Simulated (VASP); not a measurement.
# MgO2 (I4/mcm) in VASP: further runs, part 2 of 2

VASP 6.6.1. Earlier steps stand in the parts before.

## 4. Relaxation of shape and atoms at fixed volume, PBE (8.67 Å³/atom)

The input, INCAR:

```
PREC     = Accurate       # precision mode
ENCUT    = 600            # plane-wave cutoff, eV
EDIFF    = 1E-7           # SCF threshold, eV
ISMEAR   = 0              # smearing method
SIGMA    = 0.02           # smearing width, eV
LREAL    = F              # projectors in reciprocal space
LASPH    = T              # aspherical terms in the spheres
NELM     = 120            # most SCF steps
ALGO     = Normal         # electronic algorithm
ISIF     = 4              # what is computed and relaxed
LWAVE    = F              # write WAVECAR
LCHARG   = F              # write CHGCAR
GGA      = PE             # functional
IBRION   = 2              # ionic algorithm
NSW      = 50             # ionic steps
EDIFFG   = -0.01          # ionic threshold
GGA_COMPAT= F            
NELMIN   = 4
```

The input, KPOINTS:

```
Automatic mesh
0
Gamma
  8 8 8
```

The input, POSCAR:

```
MgO2
1.0
   -2.1928822560      2.1928822560      2.7043691676
    2.1928822560     -2.1928822560      2.7043691676
    2.1928822560      2.1928822560     -2.7043691676
Mg O
2 4
Direct
    0.2500000000      0.2500000000      0.0000000000
    0.7500000000      0.7500000000      0.0000000000
    0.1196743125      0.6196743125      0.7393486249
    0.6196743125      0.8803256875      0.5000000000
    0.8803256875      0.3803256875      0.2606513751
    0.3803256875      0.1196743125      0.5000000000
```

Potentials or basis: VASP PAW PBE potentials, release 64 (Mg_sv, O).

On the command line:

```bash
> cat potpaw_PBE.64/Mg_sv/POTCAR potpaw_PBE.64/O/POTCAR > POTCAR
> mpirun -np 1 vasp_std > vasp.out
```

OUTCAR:

```text
PREC = Accurate
   ENCUT = 600
   EDIFF = 1E-7
   ISMEAR = 0
   LREAL = F
   LASPH = T
   NELM = 120
   ISIF = 4
   GGA = PE
   IBRION = 2
   NSW = 50
   EDIFFG = -0.01
   NELMIN = 4

 ion  position               nearest neighbor table
   1  0.250  0.250  0.000-
   2  0.750  0.750  0.000-
   3  0.120  0.620  0.739-   5 1.48
   4  0.620  0.880  0.500-   6 1.48
   5  0.880  0.380  0.261-   3 1.48
   6  0.380  0.120  0.500-   4 1.48

  LATTYP: Found a body centered tetragonal cell.
 ALAT       =     4.3857645120
 C/A-ratio  =     1.2332486891

  Lattice vectors:

 A1 = (  -2.1928822560,   2.1928822560,   2.7043691676)
 A2 = (   2.1928822560,  -2.1928822560,   2.7043691676)
 A3 = (   2.1928822560,   2.1928822560,  -2.7043691676)

Analysis of symmetry for initial positions (statically):
=====================================================================
 Subroutine PRICEL returns:
[... 179 lines left out ...]
  ext. energy  EPLUGINS =         0.00000000
  ---------------------------------------------------
  free energy    TOTEN  =       -31.76266489 eV

  energy without entropy =      -31.76266489  energy(sigma->0) =      -31.76266489

------------------------ aborting loop because EDIFF is reached ----------------------------------------

  FORCE on cell =-STRESS in cart. coord.  units (eV):
  Direction    XX          YY          ZZ          XY          YZ          ZX
  --------------------------------------------------------------------------------------
  -------------------------------------------------------------------------------------
  Total        1.8883153      1.8883153      1.0403727      0.0000000     -0.0000000      0.0000000
  in kB       58.1605483     58.1605483     32.0437211      0.0000000     -0.0000000      0.0000000
  external PRESSURE =      49.4549392 kB  Pullay stress =       0.0000000 kB
[... 67 lines left out ...]
--------------------------------------- Ionic step        3  -------------------------------------------

 number of electron      44.0000002 magnetization

 Free energy of the ion-electron system (eV)
  ---------------------------------------------------
  ext. energy  EPLUGINS =         0.00000000
  ---------------------------------------------------
  free energy    TOTEN  =       -31.76760773 eV

  energy without entropy =      -31.76760773  energy(sigma->0) =      -31.76760773

 E-fermi :   4.9994     XC(G=0): -11.5665

 val. band max:        4.8656553294   @ k =   0.5000   0.5000   0.5000
 cond. band min:       7.5907878412   @ k =  -0.2500   0.2500   0.2500
 fundamental gap:      2.7251325118
 Fermi energy:         4.9994128386

 k-point     1 :       0.0000    0.0000    0.0000
  band No.  band energies     occupation
      1     -69.7678      2.00000
      2     -69.7546      2.00000
      3     -36.6007      2.00000
      4     -36.5227      2.00000
      5     -36.5227      2.00000
      6     -36.5135      2.00000
[... 685 lines left out ...]
     25      12.8185      0.00000
     26      12.8185      0.00000

 [... further k-points ...]
[... 5 lines left out ...]
  --------------------------------------------------------------------------------------
  -------------------------------------------------------------------------------------
  Total        1.4304238      1.4304238      1.3727063      0.0000000     -0.0000000      0.0000000
  in kB       44.0573855     44.0573855     42.2796734      0.0000000     -0.0000000      0.0000000
  external PRESSURE =      43.4648148 kB  Pullay stress =       0.0000000 kB
[... 21 lines left out ...]
  FREE ENERGIE OF THE ION-ELECTRON SYSTEM (eV)
  ---------------------------------------------------
  free  energy   TOTEN  =       -31.7676077284 eV

  energy  without entropy=      -31.7676077284  energy(sigma->0) =      -31.76760773

 reached required accuracy - stopping structural energy minimisation
```

OSZICAR:

```text
N       E                     dE             d eps       ncg     rms          rms(c)
DAV:   1     0.505373581236E+03    0.50537E+03   -0.31802E+04  3156   0.216E+03
DAV:   2     0.650001293754E+01   -0.49887E+03   -0.49149E+03  3704   0.593E+02
DAV:   3    -0.306002168018E+02   -0.37100E+02   -0.36976E+02  4626   0.137E+02
DAV:   4    -0.339609344594E+02   -0.33607E+01   -0.33431E+01  4216   0.345E+01
[... 25 lines left out ...]
DAV:   3    -0.317676915086E+02    0.73321E-03   -0.19127E-03  3342   0.311E-01    0.933E-02
DAV:   4    -0.317676205574E+02    0.70951E-04   -0.30651E-04  3308   0.116E-01    0.425E-02
DAV:   5    -0.317676081249E+02    0.12433E-04   -0.20204E-05  3526   0.410E-02    0.608E-03
DAV:   6    -0.317676077842E+02    0.34074E-06   -0.10983E-06  3240   0.873E-03    0.209E-03
DAV:   7    -0.317676077284E+02    0.55751E-07   -0.20612E-07  2852   0.311E-03
   3 F= -.31767608E+02 E0= -.31767608E+02  d E =-.494284E-02
```

Run time: 88 s. Hardware: 1 thread of Intel Xeon 6975P-C (Granite Rapids), shared host; peak memory 0.25 GiB.

Results:

| Property | Result |
| --- | --- |
| Free energy | -31.7676 eV |
| Energy gained by relaxing | 0.8 meV/atom |
| Ionic steps | 3 |
| Pressure after relaxing | 4.3 GPa |
| Largest force after relaxing | 0.005 eV/Å |
| Band gap on the k mesh | 2.73 eV (least direct gap 3.58 eV) |

Forces in eV/Å, atoms in the order of the input:
```
Mg   0.000  0.000  0.000
Mg   0.000  0.000  0.000
O   -0.004 -0.004  0.000
O    0.004 -0.004  0.000
O    0.004  0.004  0.000
O   -0.004  0.004  0.000
```

The path:
| step | energy change (eV) | largest force (eV/Å) | pressure (GPa) | volume (Å³) |
| --- | --- | --- | --- | --- |
| 1 | 0.0000 | 0.3120 | 4.95 | 52.02 |
| 2 | 0.0025 | 0.3656 | 3.69 | 52.02 |
| 3 | -0.0049 | 0.0054 | 4.35 | 52.02 |

Final structure:
```yaml
crystal:
  lattice:
    - [-2.19509, 2.19509, 2.69894]
    - [2.19509, -2.19509, 2.69894]
    - [2.19509, 2.19509, -2.69894]
  atoms:
    - { symbol: Mg, position: [0.25000, 0.25000, 0.00000] }
    - { symbol: Mg, position: [0.75000, 0.75000, 0.00000] }
    - { symbol: O, position: [0.12075, 0.62075, 0.74150] }
    - { symbol: O, position: [0.62075, 0.87925, 0.50000] }
    - { symbol: O, position: [0.87925, 0.37925, 0.25850] }
    - { symbol: O, position: [0.37925, 0.12075, 0.50000] }
```

Levels at points of the mesh, in eV from the valence-band top:
```
           k point  band 20  band 21  band 22  band 23  band 24  band 25
(0.00, 0.00, 0.00)    -2.69    -2.69    -0.27     4.03     4.03     4.86
(0.50, 0.00, 0.00)    -2.03    -1.75    -1.75     2.98     2.98     7.98
(0.50, 0.50, 0.00)    -1.96    -1.68    -1.22     3.55     3.93     7.71
(0.50, 0.50, 0.50)    -1.24    -1.24     0.00     3.77     3.77     9.21
```

Caveat: the cutoff is under 1.25 times the usual one of these potentials, so pressure, stress and relaxed cells hold a basis-set (Pulay) error. A k mesh can miss the band edges.

## 5. Relaxation of cell and atoms, PBE

This run uses another cell than the first one, of 8.94 Å³/atom.

The input, INCAR:

```
SYSTEM = MgO2
ALGO = Normal
EDIFF = 1E-7
EDIFFG = -0.005
ENCUT = 600
GGA = PE
GGA_COMPAT = .FALSE.
IBRION = 2
ISIF = 3
ISMEAR = 0
LASPH = .TRUE.
LCHARG = .FALSE.
LREAL = .FALSE.
LWAVE = .FALSE.
NELM = 120
NELMIN = 4
NSW = 100
PREC = Accurate
SIGMA = 0.02
```

The input, KPOINTS:

```
k-points
0
G
  8 8 8
  0 0 0
```

The input, POSCAR:

```
MgO2
1.0
   -2.2157153396      2.2157153396      2.7308077138
    2.2157153396     -2.2157153396      2.7308077138
    2.2157153396      2.2157153396     -2.7308077138
Mg O
2 4
Direct
    0.2500000000      0.2500000000      0.0000000000
    0.7500000000      0.7500000000      0.0000000000
    0.1195632114      0.6195632114      0.7391264228
    0.6195632114      0.8804367886      0.5000000000
    0.8804367886      0.3804367886      0.2608735772
    0.3804367886      0.1195632114      0.5000000000
```

On the command line:

```bash
> cat potpaw_PBE.64/Mg_sv/POTCAR potpaw_PBE.64/O/POTCAR > POTCAR
> mpirun -np 1 vasp_std > vasp.out
```

Run time: 2.1 min. Hardware: 1 thread of Intel Xeon 6975P-C (Granite Rapids), shared host; peak memory 0.25 GiB.

It converged, with:

```
Free energy                           : -31.7958 eV
Relaxed volume                        : 8.92 Å³/atom
Relaxed cell                          : a = 4.154 Å, b = 4.154 Å, c = 4.154 Å, α = 115.58°, β = 115.58°, γ = 97.85°
Space group after relaxing (to 0.1 Å) : I4/mcm (No. 140)
Energy gained by relaxing             : 0.2 meV/atom
Ionic steps                           : 4
Pressure after relaxing               : 0.0 GPa
Band gap on the k mesh                : 2.65 eV (least direct gap 3.51 eV)
```

The path:
| step | energy change (eV) | largest force (eV/Å) | pressure (GPa) | volume (Å³) |
| --- | --- | --- | --- | --- |
| 1 | 0.0000 | 0.1531 | 0.04 | 53.63 |
| 2 | 0.0002 | 0.1531 | -0.53 | 53.64 |
| 3 | -0.0011 | 0.0035 | -0.25 | 53.63 |
| 4 | -0.0012 | 0.0007 | 0.02 | 53.54 |

Final structure:
```cif
data_structure
_symmetry_space_group_name_H-M 'P 1'
_symmetry_Int_Tables_number 1
_cell_length_a 4.1543
_cell_length_b 4.1543
_cell_length_c 4.1543
_cell_angle_alpha 115.578
_cell_angle_beta 115.578
_cell_angle_gamma 97.847
_cell_volume 53.54
loop_
_atom_site_label
_atom_site_type_symbol
_atom_site_fract_x
_atom_site_fract_y
_atom_site_fract_z
_atom_site_occupancy
Mg1 Mg 0.25000 0.25000 0.00000 1
Mg2 Mg 0.75000 0.75000 0.00000 1
O1 O 0.12020 0.62020 0.74041 1
O2 O 0.62020 0.87980 0.50000 1
O3 O 0.87980 0.37980 0.25959 1
O4 O 0.37980 0.12020 0.50000 1
```

Levels at points of the mesh, in eV from the valence-band top:
```
           k point  band 18  band 19  band 20  band 21  band 22  band 23  band 24  band 25  band 26
(0.00, 0.00, 0.00)    -4.02    -3.99    -2.59    -2.59    -0.26     3.97     3.97     4.59     9.51
(0.50, 0.00, 0.00)    -4.13    -1.96    -1.96    -1.70    -1.70     2.93     2.93     7.71     7.71
(0.50, 0.50, 0.00)    -3.67    -3.11    -1.88    -1.61    -1.18     3.49     3.87     7.48     7.56
(0.50, 0.50, 0.50)    -5.04    -3.39    -1.20    -1.20     0.00     3.70     3.70     8.87     9.27
```

Caveat: the cutoff is under 1.25 times the usual one of these potentials, so pressure, stress and relaxed cells hold a basis-set (Pulay) error.

## 6. Relaxation of shape and atoms at fixed volume, PBE (8.67 Å³/atom)

The input, INCAR:

```
PREC     = Accurate       # precision mode
ENCUT    = 750            # plane-wave cutoff, eV
EDIFF    = 1E-7           # SCF threshold, eV
ISMEAR   = 0              # smearing method
SIGMA    = 0.02           # smearing width, eV
LREAL    = F              # projectors in reciprocal space
LASPH    = T              # aspherical terms in the spheres
NELM     = 120            # most SCF steps
ALGO     = Normal         # electronic algorithm
ISIF     = 4              # what is computed and relaxed
LWAVE    = F              # write WAVECAR
LCHARG   = F              # write CHGCAR
GGA      = PE             # functional
IBRION   = 2              # ionic algorithm
NSW      = 50             # ionic steps
EDIFFG   = -0.01          # ionic threshold
GGA_COMPAT= F            
NELMIN   = 4
```

The input, KPOINTS:

```
Automatic mesh
0
Gamma
  8 8 8
```

The input, POSCAR:

```
MgO2
1.0
   -2.1928822560      2.1928822560      2.7043691676
    2.1928822560     -2.1928822560      2.7043691676
    2.1928822560      2.1928822560     -2.7043691676
Mg O
2 4
Direct
    0.2500000000      0.2500000000      0.0000000000
    0.7500000000      0.7500000000      0.0000000000
    0.1196743125      0.6196743125      0.7393486249
    0.6196743125      0.8803256875      0.5000000000
    0.8803256875      0.3803256875      0.2606513751
    0.3803256875      0.1196743125      0.5000000000
```

Potentials or basis: VASP PAW PBE potentials, release 64 (Mg_sv, O).

On the command line:

```bash
> cat potpaw_PBE.64/Mg_sv/POTCAR potpaw_PBE.64/O/POTCAR > POTCAR
> mpirun -np 1 vasp_std > vasp.out
```

Wall time 1.9 min (1 thread of Intel Xeon 6975P-C (Granite Rapids), shared host); peak memory 0.29 GiB.

Results (log left out):

```
Free energy                  : -31.7469 eV
Energy gained by relaxing    : 0.7 meV/atom
Ionic steps                  : 3
Pressure after relaxing      : 4.1 GPa
Largest force after relaxing : 0.006 eV/Å
Band gap on the k mesh       : 2.73 eV (least direct gap 3.59 eV)
```

Forces in eV/Å, atoms in the order of the input:
```
Mg   0.000  0.000  0.000
Mg   0.000  0.000  0.000
O   -0.004 -0.004  0.000
O    0.004 -0.004  0.000
O    0.004  0.004  0.000
O   -0.004  0.004  0.000
```

Stress tensor (GPa, compression positive):
```
4.21 0.00 0.00
0.00 4.21 0.00
0.00 0.00 4.00
```

The path:
| step | energy change (eV) | largest force (eV/Å) | pressure (GPa) | volume (Å³) |
| --- | --- | --- | --- | --- |
| 1 | 0.0000 | 0.2925 | 4.72 | 52.02 |
| 2 | 0.0021 | 0.3434 | 3.51 | 52.02 |
| 3 | -0.0045 | 0.0062 | 4.14 | 52.02 |

Final structure:
```
Mg O
1.0
    -2.19507    2.19507    2.69897
     2.19507   -2.19507    2.69897
     2.19507    2.19507   -2.69897
Mg O
2 4
Direct
  0.25000 0.25000 0.00000
  0.75000 0.75000 0.00000
  0.12069 0.62069 0.74138
  0.62069 0.87931 0.50000
  0.87931 0.37931 0.25862
  0.37931 0.12069 0.50000
```

Levels at points of the mesh, in eV from the valence-band top:
```
           k point  band 18  band 19  band 20  band 21  band 22  band 23  band 24  band 25  band 26
(0.00, 0.00, 0.00)    -4.11    -4.08    -2.69    -2.69    -0.27     4.04     4.04     4.85     9.78
(0.50, 0.00, 0.00)    -4.19    -2.03    -2.03    -1.75    -1.75     2.99     2.99     7.97     7.97
(0.50, 0.50, 0.00)    -3.73    -3.21    -1.95    -1.68    -1.22     3.56     3.94     7.71     7.81
(0.50, 0.50, 0.50)    -5.19    -3.44    -1.24    -1.24     0.00     3.78     3.78     9.19     9.56
```

A k mesh can miss the band edges.

## 7. Overview

| task | cell | k mesh | cutoff (eV) | smearing | mended | gap on the mesh (eV) | pressure (GPa) | largest force (eV/Å) |
| --- | --- | --- | --- | --- | --- | --- | --- | --- |
| single point | a = 4.113 Å, angles 115.5, 115.5, 98.0°, 6 atoms, atomic positions A | 8 × 8 × 8 | 600 | gaussian 0.02 eV | - | 2.78 | 4.6 | 0.14 |
| single point | a = 4.087 Å, angles 113.7, 113.7, 101.4°, 6 atoms, atomic positions B | 6 × 6 × 6 | 600 | gaussian 0.1 eV | - | 3.26 | 5.5 | 1.12 |
| relaxation of shape and atoms at fixed volume | relaxed from a = 4.115 Å, angles 115.6, 115.6, 97.8°, 6 atoms, atomic positions A | 8 × 8 × 8 | 600 | gaussian 0.02 eV | - | 2.73 | 4.3 | 0.01 |
| relaxation of cell and atoms | relaxed from a = 4.156 Å, angles 115.6, 115.6, 97.9°, 6 atoms, atomic positions A | 8 × 8 × 8 | 600 | gaussian 0.02 eV | - | 2.65 | 0.0 | - |
| relaxation of shape and atoms at fixed volume | relaxed from a = 4.115 Å, angles 115.6, 115.6, 97.8°, 6 atoms, atomic positions A | 8 × 8 × 8 | 750 | gaussian 0.02 eV | yes | 2.73 | 4.1 | 0.01 |

Alike in all rows: level PBE; potentials or basis VASP PAW PBE potentials, release 64 (Mg_sv, O); no spin polarisation.

Caveats: the cutoff is under 1.25 times the usual one of these potentials, so pressure, stress and relaxed cells hold a basis-set (Pulay) error (at least some runs); the cell stands under pressure (at least some runs); forces of over 1 eV/Å act on the atoms, so gaps and moduli don't describe the material at rest (at least some runs).

Total energies depend on the potentials used, so only differences within one code and one set of settings carry meaning.

Follow-up:

A setting needs another look in some of the VASP runs behind these results. With these potentials the plane-wave cutoff is too low for an accurate stress. An incomplete basis shows most in the stress, where it acts as a false pressure (Pulay stress), and so also in a relaxed cell. The usual choice for stresses is about 1.3 times the largest ENMAX.

The runs in the next table were repeated with the change shown and all else as before. No other runs are compared here.

| run | change | quantity | first run | second run |
| --- | --- | --- | --- | --- |
| MgO2, PBE, 6×6×6 mesh, Mg_sv; its input isn't in this part, but step 7 uses its results | ENCUT 600 → 650 | pressure (GPa) | 5.51 | 5.21 |
| MgO2, PBE, 8×8×8 mesh, Mg_sv; its input isn't in this part, but step 7 uses its results | ENCUT 600 → 650 | pressure (GPa) | 4.56 | 4.26 |

As far as this setting goes, the second runs' values are the better ones. The other settings and the input cells are as before, and weren't tested. What the text above works out from the first values needs another look.

All runs used VASP 6.6.1, the later ones in a build with local bug fixes that don't change this comparison. The second runs took 28 s to 105 s each on one core of an Intel Xeon, on a shared host.
